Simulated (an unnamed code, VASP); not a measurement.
**Cross-check of ZnW (W-Zn stack, (111) layers) between VASP and the unnamed code**

Aim: how closely do two programs agree when they are given the same cell, functional and k mesh? Of the first pair: The structure shown is the start of the unnamed-code relaxation below; VASP solves that cell, so the two are compared at the walk's first step.

Program: the unnamed code. Level of theory: plane waves, with VASP 6.6.1 beside it; PBEsol. Results are calculated unless marked as measured.

**1. The starting structure**

The cell holds 2 atoms: 1 W and 1 Zn. Cell: a = 2.776 Å, b = 2.776 Å, c = 28.333 Å, α = 90.0°, β = 90.0°, γ = 120.0°. It derives from ZnW. Vacuum lies along c. The height across the vacuum is the one that the program set for its solve, not the one typed.

**2. The unnamed code: relaxation, PBEsol**

The unnamed code runs on its PAW soft_1 files.

The two programs are compared at the cell with which this relaxation starts, whose forces are those of its first step.

input.yaml reads:

```yaml
crystal:
  lattice:
    - [2.77596, 0.0, 0.0]
    - [-1.38798, 2.40405, 0.0]
    - [0.0, 0.0, 13.26656]
  atoms:
    - { symbol: W, position: [0.0, 0.0, 0.4145762] }
    - { symbol: Zn, position: [0.33333333, 0.66666667, 0.5854238] }
  periodic: [true, true, false]
kpoints:
  mp_grid: { grid: [12, 12, 1] }
hamiltonian:
  xc: pbesol
  pseudopotentials: { kind: paw, paw: { folder: soft_1 }, xc_functional: pbe }
scf:
  occupations: { method: gaussian, width: 0.1 }
output:
  forces: true
  stress: true
  eigenvalues: true
  write_density: true
  write_potential: true
  elf: true
  volumetric_format: npy
relax:
  adjacent_minimum: "off"
  f_tol: 0.005
  max_steps: 80
  cell: { stress_2d_tol: 0.02 }
```

The run is started by

```
$ dft run input.yaml --threads 4 --pin off --max-ram 20480MiB --backend cpu --events-out ev --progress --plain --runs-dir out
```

Some long numbers in the logs are rounded to 6 decimals here.

The program printed:

```text
Warning: crystal.periodic: the lattice vector that does not repeat stood 0.000° off the slab's normal, 13.267 Å along it as the deck builds it. The run solves the slab on a vector along the normal, 28.333 Å long, with every atom where it was (on the deck's vector they left 11.00 Å outside them, and the widest stretch free of ions among them is 2.27 Å). A fractional position that the run reports is one of the run's ce [...]
crystal.periodic: the lattice vector that does not repeat stood 0.000° off the slab's normal, 13.267 Å along it as the deck builds it. The run solves the slab on a vector along the normal, 28.333 Å long, with every atom where it was (on the deck's vector they left 11.00 Å outside them, and the widest stretch free of ions among them is 2.27 Å). A fractional position that the run reports is one of the run's cell, which [...]
Engine: dft, aarch64-unknown-linux-gnu
Pseudopotentials: kind: paw
Pseudopotential: W, paw, valence charge 14, recommended cutoff 420 eV (normal), soft_1/W.paw
Pseudopotential: Zn, paw, valence charge 12, recommended cutoff 420 eV (normal), soft_1/Zn.paw
Functional definition: PBEsol
  exchange = pbesol_x
  correlation = pbesol_c
Crystal: 2 atoms, lattice volume = 189.082 Å³
Basis set: ecut = 420 eV, 3707 PW (Γ), exchange–correlation on 40×40×384 points (8 copies of the dense FFT grid, shifted against one another)
Bands: 17, of which v1, the nominal top of the filled ones, is band 13 counted from 1 (12 counted from 0)
Symmetry: 6 space group operations
Space group: P3m1 (ITA 156), of the structure as read, at distance tolerance 5.7e-5 Å
k-points: 19 of 144 (time reversal used)
Non-local potential: W, projectors of the file, l = 0: 3, l = 1: 2, l = 2: 2, l = 3: 1
Non-local potential: Zn, projectors of the file, l = 0: 2, l = 1: 2, l = 2: 3, l = 3: 1
PAW form: soft (Blöchl's): semilocal exchange-correlation on the pseudo side does not see the compensation charge
PAW frozen core: W, regenerated for the run's functional, and the local potential with it (the file was generated under x = pbe(κ = 0.804, μ = 0.219515), c = pbe(β = 0.066725))
PAW frozen core: Zn, regenerated for the run's functional, and the local potential with it (the file was generated under x = pbe(κ = 0.804, μ = 0.219515), c = pbe(β = 0.066725))
PAW one-centre angular grid: W, 590 points (default); XC on 64 Gauss nodes
PAW one-centre angular grid: Zn, 590 points (default); XC on 64 Gauss nodes
Initial density: superposition of atomic densities (neutral atoms: chi_scale 0, normalization atom)
Initial wavefunctions: pseudopotential atomic-orbital guess
Functional: x = pbesol(κ = 0.804, μ = 0.123457), c = pbesol(β = 0.046)
SCF iter   1: F=—  HF=-13537.413668 eV  |F-HF|=—  |Δ(HF+E_count)|=         —  Δρ=3.51e-2  dr2=1.53e1  ethr=3.10e-3  ⟨swp⟩=14.5  Hψ=3348  notcnv=0
preconditioner: auto → LDOS  [insulator: Δε(μ)=0.214 eV  Ē_g=6.799 eV  σ=0.100 eV  W_gap=0.76  n_scr=16 (ndim 8)  ℏωp=11.5 eV  f_vac=0.757  D(μ)=0.72/eV (n_scr^D=6)  ε∞_Penn≈3.8  β→1.0]
[...]
SCF iter   2: F=—  HF=-13536.292208 eV  |F-HF|=—  |Δ(HF+E_count)|=   6.40e-7  Δρ=4.32e-5  dr2=2.88e-6  ethr=6.09e-8  ⟨swp⟩=2.8  Hψ=528  notcnv=0
SCF iter   3: F=—  HF=-13536.292269 eV  |F-HF|=—  |Δ(HF+E_count)|=   6.14e-5  Δρ=3.98e-5  dr2=2.13e-6  ethr=1.11e-8  ⟨swp⟩=3.6  Hψ=748  notcnv=0
SCF iter   4: F=—  HF=-13536.292269 eV  |F-HF|=—  |Δ(HF+E_count)|=   5.32e-7  Δρ=7.90e-6  dr2=3.25e-7  ethr=8.19e-9  ⟨swp⟩=2.2  Hψ=443  notcnv=0
SCF iter   5: F=-13536.292269 eV  HF=-13536.292269 eV  |F-HF|=4.84e-8  |Δ(HF+E_count)|=   9.10e-8  Δρ=1.84e-6  dr2=1.23e-8  ethr=5.46e-11  ⟨swp⟩=16.5  Hψ=4285  notcnv=0
SCF 6 converged in 5 iterations: F = -13536.292269 eV  dr2 = 1.23e-8
relax step   6: F+E_penalty+E_count = -13536.29226905 eV  Δ(F+E_penalty+E_count) = -2.092e-5 eV  max|allowed force component| = 1.788e-4 eV/Å  Δτ_max = 0.0001 Å  P = -0.001 N/m  Ω = 169.960 Å³  energy of the carried Pulay correction = +1.784e-3 eV  fix = [c, alpha, beta]  reactions: c -0.000 N/m  (5 SCF iters, dr2 threshold 1.42e-8 eV, accepted)
Basis set: ecut = 420 eV, 3425 PW (Γ), exchange–correlation on 36×36×384 points (8 copies of the dense FFT grid, shifted against one another)
Initial wavefunctions: pseudopotential atomic-orbital guess (no wavefunctions were taken with the density)
iter 1 solved again at ethr=7.15e-7 eV; its pass at ethr=3.10e-3 eV (dr2=1.86e-4 eV) is discarded
SCF iter   1: F=—  HF=-13536.290567 eV  |F-HF|=—  |Δ(HF+E_count)|=         —  Δρ=1.28e-4  dr2=8.08e-6  ethr=7.15e-7  ⟨swp⟩=6.1  Hψ=4891  notcnv=0
preconditioner: auto → LDOS  [metal: Δε(μ)=0.019 eV  Ē_g=8.382 eV  σ=0.100 eV  W_gap=0.11  n_scr=16 (ndim 8)  ℏωp=12.1 eV  f_vac=0.755  D(μ)=2.70/eV (n_scr^D=14)  β→1.0]
SCF iter   2: F=—  HF=-13536.290585 eV  |F-HF|=—  |Δ(HF+E_count)|=   1.77e-5  Δρ=2.07e-4  dr2=6.57e-5  ethr=3.11e-8  ⟨swp⟩=3.9  Hψ=836  notcnv=0
SCF iter   3: F=—  HF=-13536.290579 eV  |F-HF|=—  |Δ(HF+E_count)|=   5.48e-6  Δρ=1.85e-4  dr2=3.54e-5  ethr=3.11e-8  ⟨swp⟩=4.0  Hψ=748  notcnv=0
SCF iter   4: F=—  HF=-13536.290568 eV  |F-HF|=—  |Δ(HF+E_count)|=   1.08e-5  Δρ=3.37e-5  dr2=4.01e-6  ethr=3.11e-8  ⟨swp⟩=2.8  Hψ=568  notcnv=0
SCF iter   5: F=—  HF=-13536.290567 eV  |F-HF|=—  |Δ(HF+E_count)|=   1.79e-6  Δρ=1.44e-5  dr2=8.97e-7  ethr=1.54e-8  ⟨swp⟩=2.1  Hψ=492  notcnv=0
SCF iter   6: F=—  HF=-13536.290565 eV  |F-HF|=—  |Δ(HF+E_count)|=   1.16e-6  Δρ=1.51e-6  dr2=3.21e-8  ethr=3.45e-9  ⟨swp⟩=2.7  Hψ=500  notcnv=0
SCF iter   7: F=—  HF=-13536.290565 eV  |F-HF|=—  |Δ(HF+E_count)|=   3.46e-8  Δρ=5.54e-7  dr2=1.63e-9  ethr=1.23e-10  ⟨swp⟩=3.6  Hψ=703  notcnv=0
SCF iter   8: F=—  HF=-13536.290565 eV  |F-HF|=—  |Δ(HF+E_count)|=  4.07e-10  Δρ=3.07e-7  dr2=1.60e-10  ethr=6.28e-12  ⟨swp⟩=3.5  Hψ=717  notcnv=0
SCF iter   9: F=—  HF=-13536.290565 eV  |F-HF|=—  |Δ(HF+E_count)|=   2.63e-9  Δρ=6.57e-8  dr2=2.49e-11  ethr=1.00e-12  ⟨swp⟩=3.6  Hψ=682  notcnv=0
SCF iter  10: F=—  HF=-13536.290565 eV  |F-HF|=—  |Δ(HF+E_count)|=  5.06e-10  Δρ=1.51e-8  dr2=3.10e-12  ethr=1.00e-12  ⟨swp⟩=1.3  Hψ=351  notcnv=0
SCF iter  11: F=-13536.290565 eV  HF=-13536.290565 eV  |F-HF|=3.09e-11  |Δ(HF+E_count)|=  3.64e-12  Δρ=1.93e-8  dr2=5.35e-13  ethr=1.00e-12  ⟨swp⟩=12.9  Hψ=2642  notcnv=0
SCF 7 converged in 11 iterations: F = -13536.290565 eV  dr2 = 5.35e-13
relax step   7: F+E_penalty+E_count = -13536.29056543 eV  Δ(F+E_penalty+E_count) = +1.704e-3 eV  max|allowed force component| = 1.691e-4 eV/Å  Δτ_max = 0.0000 Å  P = -0.008 N/m  Ω = 169.960 Å³  fix = [c, alpha, beta]  reactions: c -0.000 N/m  stress off target by 7.51e-3 N/m on what of the cell is left free  SCF on the basis re-selected at this cell (its energy is not comparable with the rows above)  (11 SCF iters)
basis re-selected at this cell: Δ(F+E_penalty+E_count) = +1.704e-3 eV, ΔP = -0.006 N/m vs the last step (what re-selecting the basis moved, of the pressure what is left beyond the Pulay correction that the steps carried, after the strain that the cell walked since its last selection, with what the two solves' SCF thresholds leave and, on support functions, any second-order correction that the steps lacked; it is no measure of the basis error at this ecutwfc). The dense FFT grid was sized anew with the basis: this SCF ran on 18×18×192 points, the steps before it on 20×20×192, so part of this shift can come from that change (see relax.cell in the input reference). [rest of the remark cut]
WARN: The input density's exchange-correlation potential varies sharply where the density is thin. Do not read a vacuum level from v_tot or v_xc, or from such a field of the output density. On a cell that repeats whose density bears no net charge and no dipole along the vacuum's axis use v_es (v_loc + v_h of the components); under efield.dipole_correction with no amplitude use v_es + v_field, which holds any external [...]
SCF converged after 11 iterations
Free energy (F): -13536.290565 eV
Harris-Foulkes:  -13536.290565 eV  (|F-HF|=3.09e-11)
Internal energy: -13536.277064 eV  (E = F + TS)
E sigma→0 (E₀):  -13536.283815 eV
Entropy (-TS):   -0.013502 eV (-6.751 meV/atom)
Fermi energy:    -5.262812 eV
--- Per-component energies (eV) ---
  E_band       = -609.753250
  E_kinetic    = 570.817383
  E_local      = -59765.696657  (includes V_loc(G=0)·N_el)
  E_nonlocal   = 796.058079
  E_hartree    = 29325.966687
  E_xc         = -342.872842
  E_vxc        = -281.408082  (∫ρ·V_xc dr)
  E_paw        = -10309.600746  (= ΣΔE_a)
  E_vpaw       = -581.457197  (= ΣTr[D̂ρ^β])
  E_aug_tail   = -0.000093  (compensation charges beyond the density's cutoff)
  E_ewald      = 26188.031912
  E_core_change = 1.019214  (= ΣΔE_core)
  E_smearing   = -0.013502  (= −TS)
  E_closure    = 0.000000  (closes the sum)
  Σ components = -13536.290565   (vs F -13536.290565, Δ=0.00e0)
--- Forces (eV/Å), atoms counted from 1 ---
  atom   1  W      0.00000000    -0.00000000    -0.00016883
  atom   2  Zn     0.00000000     0.00000000     0.00016935
  max |Σ_I F_I| component: 5.22e-7 eV/Å
--- 2D stress c σ (N/m, compression-positive) ---
       -0.007514      -0.000000      -0.000000
        0.000000      -0.007514       0.000000
       -0.000000       0.000000      -0.000000
  P = ½ c Tr σ = -0.0075 N/m
--- Band table (eV; the first three rows and the last of 19) ---
  k-point 0: bands = [... 9 lower, -12.1700, -11.3061, -7.4225, -5.7306, -5.5674, -5.5674, -1.3995, -1.3995]
  k-point 1: bands = [... 9 lower, -12.1793, -11.0641, -7.2164, -5.9097, -5.8133, -5.2370, -1.7279, -1.5231]
  k-point 2: bands = [... 9 lower, -12.2047, -10.3275, -6.7800, -6.4046, -6.1813, -4.2732, -1.9218, -1.8455]
  k-point 18: bands = [... 9 lower, -7.6206, -7.2240, -6.3733, -6.3637, -5.1867, -2.0606, -1.3899, -1.3150]
--- Relaxed structure (6 steps of the walk, 6 accepted, 1 SCFs on fresh bases) ---
  F+E_penalty+E_count = -13536.29056543 eV   max|allowed force component| = 1.691e-4 eV/Å   (the final SCF, on the basis selected at the relaxed cell)
  cell:  # Å, volume = 169.9600 Å³
    - [2.631848, 0, 0]
    - [-1.315924, 2.279247, 0]
    - [0, 0, 28.333119872512]
  atoms:
    - { symbol: W, position: [-2.1870836207335532e-17, 1.8503717008154228e-17, 0.192336] }
    - { symbol: Zn, position: [0.333333, 0.666667, 0.275899] }
```

Elapsed: 19 s, on 4 threads of Arm Neoverse V1, shared host; peak memory 0.48 GiB.

**3. VASP: single point, PBEsol, start cell, pair 1**

The same cell, functional, mesh and smearing now go to VASP, with its own data sets.

Lines of VASP's logs that name or quote its potential files are left out.

INCAR reads:

```
SYSTEM = ZnW
PREC = Accurate
ENCUT = 520
EDIFF = 1E-06
NELM = 120
ISMEAR = 0
SIGMA = 0.1
LREAL = .FALSE.
ALGO = Normal
GGA = PS
NBANDS = 15
LASPH = .TRUE.
LORBIT = 11
LWAVE = .FALSE.
LCHARG = .FALSE.
ISIF = 2
LDIPOL = .TRUE.
IDIPOL = 3
DIPOL = 0.5 0.5 0.234
LVHAR = .TRUE.
GGA_COMPAT = .FALSE.
NELMDL = -8
KPAR = 2
```

POSCAR reads:

```
ZnW
1.0
    2.7759590000      0.0000000000      0.0000000000
   -1.3879790000      2.4040510000      0.0000000000
    0.0000000000      0.0000000000     28.3331200000
W Zn
1 1
Direct
    0.0000000000      0.0000000000      0.1941191087
    0.3333332826      0.6666668053      0.2741159463
```

KPOINTS reads:

```
Automatic mesh
0
Gamma
12 12 1
0 0 0
```

Potentials, in the order of the species: W and Zn (PBE family, release 64).

The run is started by

```
$ mpirun -np 2 vasp_std
```

The program printed:

```text
[banner, memory and clock lines left out]
running    2 mpi-ranks, on    1 nodes
 distrk:  each k-point on    1 cores,    2 groups
 distr:  one band on    1 cores,    1 groups

 POSCAR found type information on POSCAR W Zn
 POSCAR found :  2 types and       2 ions
|                                                                             |
|               ----> ADVICE to this user running VASP <----                  |
|                                                                             |
|     You enforced a specific xc type in the INCAR file but a different       |
|     [... a line on the potential file left out ...]
|     I HOPE YOU KNOW WHAT YOU ARE DOING!                                     |
|                                                                             |

 LDA part: xc-table for (Slater+PW92), standard interpolation
 POSCAR, INCAR and KPOINTS ok, starting setup
 FFT: planning ... GRIDC
 FFT: planning ... GRID_SOFT
 FFT: planning ... GRID
 WAVECAR not read
 entering main loop
       N       E                     dE             d eps       ncg     rms          rms(c)
DAV:   1     0.799219210205E+02    0.79922E+02   -0.69436E+03   570   0.929E+02
DAV:   2    -0.739568098983E+01   -0.87318E+02   -0.81379E+02   766   0.200E+02
DAV:   3    -0.139764539625E+02   -0.65808E+01   -0.64588E+01   795   0.585E+01
DAV:   4    -0.141033193834E+02   -0.12687E+00   -0.12491E+00   642   0.835E+00
DAV:   5    -0.141051404601E+02   -0.18211E-02   -0.18210E-02   788   0.871E-01
DAV:   6    -0.141051735374E+02   -0.33077E-04   -0.33077E-04   728   0.118E-01
DAV:   7    -0.141051749178E+02   -0.13805E-05   -0.13806E-05   824   0.201E-02
DAV:   8    -0.141051749685E+02   -0.50693E-07   -0.50239E-07   607   0.351E-03    0.158E+01
DAV:   9    -0.133502501439E+02    0.75492E+00   -0.43151E+00   724   0.405E+01    0.936E+00
DAV:  10    -0.140565463928E+02   -0.70630E+00   -0.49593E+00   936   0.287E+01    0.360E+00
DAV:  11    -0.130301452980E+02    0.10264E+01   -0.90767E+00   857   0.369E+01    0.902E-01
DAV:  12    -0.129990079758E+02    0.31137E-01   -0.32898E-01   633   0.437E+00    0.426E-01
DAV:  13    -0.129956758143E+02    0.33322E-02   -0.25343E-02   785   0.114E+00    0.186E-01
DAV:  14    -0.129954879063E+02    0.18791E-03   -0.32180E-03   733   0.428E-01    0.907E-02
[...]
DAV:  19    -0.129954657475E+02   -0.22582E-04   -0.21576E-06   636   0.104E-02    0.348E-03
DAV:  20    -0.129954939840E+02   -0.28237E-04   -0.32505E-06   546   0.852E-03    0.122E-03
DAV:  21    -0.129955006190E+02   -0.66351E-05   -0.28876E-07   565   0.262E-03    0.873E-04
DAV:  22    -0.129955104004E+02   -0.97814E-05   -0.58221E-07   561   0.186E-03    0.310E-04
DAV:  23    -0.129955128862E+02   -0.24858E-05   -0.97784E-08   572   0.234E-03    0.396E-04
DAV:  24    -0.129955144128E+02   -0.15265E-05   -0.47645E-08   530   0.639E-04    0.153E-04
DAV:  25    -0.129955154598E+02   -0.10470E-05   -0.21996E-08   495   0.572E-04    0.819E-05
DAV:  26    -0.129955160984E+02   -0.63863E-06   -0.21621E-08   495   0.281E-04
   1 F= -.12995516E+02 E0= -.12988701E+02  d E =-.136308E-01
```

OUTCAR, selected parts (step 3):

```text
ion  position               nearest neighbor table
   1  0.000  0.000  0.194-   2 2.78   2 2.78   2 2.78
   2  0.333  0.667  0.274-   1 2.78   1 2.78   1 2.78

  LATTYP: Found a hexagonal cell.
 ALAT       =     2.7759590000
 C/A-ratio  =    10.2066060774

 Subroutine GETGRP returns: Found  6 space group operations
 (whereof  6 operations were pure point group operations)

The static configuration has the point symmetry C_3v.

 Found     19 irreducible k-points:

   k-points           NKPTS =     19   k-points in BZ     NKDIM =     19   number of bands    NBANDS=     15

   dimension x,y,z NGX =    24 NGY =   24 NGZ =  216
   dimension x,y,z NGXF=    48 NGYF=   48 NGZF=  432

   ENCUT  =  520.0 eV  38.22 Ry    6.18 a.u.   5.16  5.16 52.68*2*pi/ulx,y,z

   NELECT =      18.0000    total number of electrons

 k-points in reciprocal lattice and weights: Automatic mesh
   0.00000000  0.00000000  0.00000000       0.007
   0.08333333  0.00000000  0.00000000       0.042
   0.16666667  0.00000000  0.00000000       0.042
   0.25000000  0.00000000  0.00000000       0.042
   0.33333333 -0.00000000  0.00000000       0.042
   0.41666667  0.00000000  0.00000000       0.042
   0.50000000  0.00000000  0.00000000       0.021
   0.08333333  0.08333333  0.00000000       0.042
   0.16666667  0.08333333  0.00000000       0.083
[...]
0.33333333  0.25000000  0.00000000       0.083
   0.33333333  0.33333333  0.00000000       0.014

 dipolmoment           0.000000      0.000000     -0.029910 electrons x Angstroem

 average (electrostatic) potential at core
       1 -48.7089       2 -42.7310

 E-fermi :  -3.5250

 k-point     1 :       0.0000    0.0000    0.0000
  band No.  band energies     occupation
    ...
      7      -8.8363      2.00000
      8      -4.9497      2.00000
      9      -3.5960      1.68525
     10      -3.5960      1.68521
     11      -3.5651      1.42947
     12      -0.4010      0.00000
     13      -0.4010      0.00000
     14       0.8587      0.00000
     15       1.6161      0.00000

 k-point     2 :       0.0833    0.0000    0.0000
  band No.  band energies     occupation
    ...
      6     -10.2927      2.00000
      7      -8.6250      2.00000
      8      -4.7842      2.00000
      9      -3.8689      2.00000
     10      -3.6875      1.97847
     11      -3.3280      0.00534
     12      -0.4954      0.00000
     13      -0.4329      0.00000
     14       1.0712      0.00000
     15       1.7938      0.00000

 k-point     3 :       0.1667    0.0000    0.0000
  band No.  band energies     occupation
    ...
      6     -10.3115      2.00000
      7      -7.9941      2.00000
      8      -4.5174      2.00000
      9      -4.2465      2.00000
     10      -4.0499      2.00000
     11      -2.5467      0.00000
     12      -0.7439      0.00000
     13      -0.2823      0.00000
     14       1.6358      0.00000
     15       2.3234      0.00000

  Total       -4.6454202     -4.6454201     -0.5055808     -0.0000010      0.0000000      0.0000000
  in kB      -39.3626620    -39.3626615     -4.2840059     -0.0000082      0.0000000      0.0000000
  external PRESSURE =     -27.6697765 kB  Pullay stress =       0.0000000 kB

  energy-cutoff  :      520.00
  volume of cell :      189.08
      direct lattice vectors                 reciprocal lattice vectors
     2.775959000  0.000000000  0.000000000     0.360235868  0.207982202  0.000000000
    -1.387979000  2.404051000  0.000000000     0.000000000  0.415964553  0.000000000
     0.000000000  0.000000000 28.333120000     0.000000000  0.000000000  0.035294383

 POSITION                                       TOTAL-FORCE (eV/Angst)
 -----------------------------------------------------------------------------------
      0.00000      0.00000      5.50000         0.000000     -0.000000      0.219271
      0.00000      1.60270      7.76656        -0.000000      0.000000     -0.219271
 -----------------------------------------------------------------------------------
    total drift:                                0.000045     -0.000044     -0.000100

  FREE ENERGIE OF THE ION-ELECTRON SYSTEM (eV)
  ---------------------------------------------------
  free  energy   TOTEN  =       -12.9955160984 eV

  energy  without entropy=      -12.9818853037  energy(sigma->0) =      -12.98870070

 vacuum level on the upper side and lower side of the slab         1.345         2.156

 total charge
# of ion       s       p       d       tot
------------------------------------------
    1        0.662   0.491   4.031   5.184
    2        0.577   0.440   9.726  10.743
--------------------------------------------------
tot          1.239   0.931  13.757  15.927

[... 3 further parts left out ...]
```

The run ends at a pressure of -2.77 GPa, with forces up to 0.22 eV/Å.

**4. Differences**

Known differences besides the potentials themselves: the unnamed code cuts the interaction across the vacuum, VASP repeats the sheet with a dipole correction (LDIPOL); the data sets hold 26 valence electrons in the unnamed code (on its PAW soft_1 files) and 18 in VASP; the cutoff is 420 eV in the unnamed code and 520 eV in VASP; the unnamed code makes its cores anew for this functional, VASP keeps those of its PBE data sets. Total energies have different zeros and are not compared.

Forces (eV/Å; atoms numbered as in POSCAR):

```csv
atom,"unnamed code x, y, z","VASP x, y, z"
W1,"0.000, 0.000, 0.194","0.000, 0.000, 0.219"
Zn2,"0.000, 0.000, -0.194","0.000, 0.000, -0.219"
```

The forces differ by 15 meV/Å r.m.s., which is 11.7 % of the r.m.s. force of 0.127 eV/Å (both taken over all components). Where the cell holds vacuum, a pressure given here is an average over it and none of the material.

**5. The unnamed code: relaxation, PBEsol**

This run makes the geometry at which the two programs are then compared.

The structure compared here is the end of the unnamed-code relaxation.

This is the run of step 2 again, met here at its other cell.

[end of part 1 of 2]

[Lines on the potential files, build, host, timing and source positions are cut from VASP's logs without a mark.]

[Logs are printed without paths, hosts, clocks, repeated set-up lines and the standing remarks that a program may print on its own settings, such as how far it seeks lower states.]

[Hosts, paths, dates, database ids (printed as entryN), source tags and the programs' standing remarks are cut or masked in the printed files.]
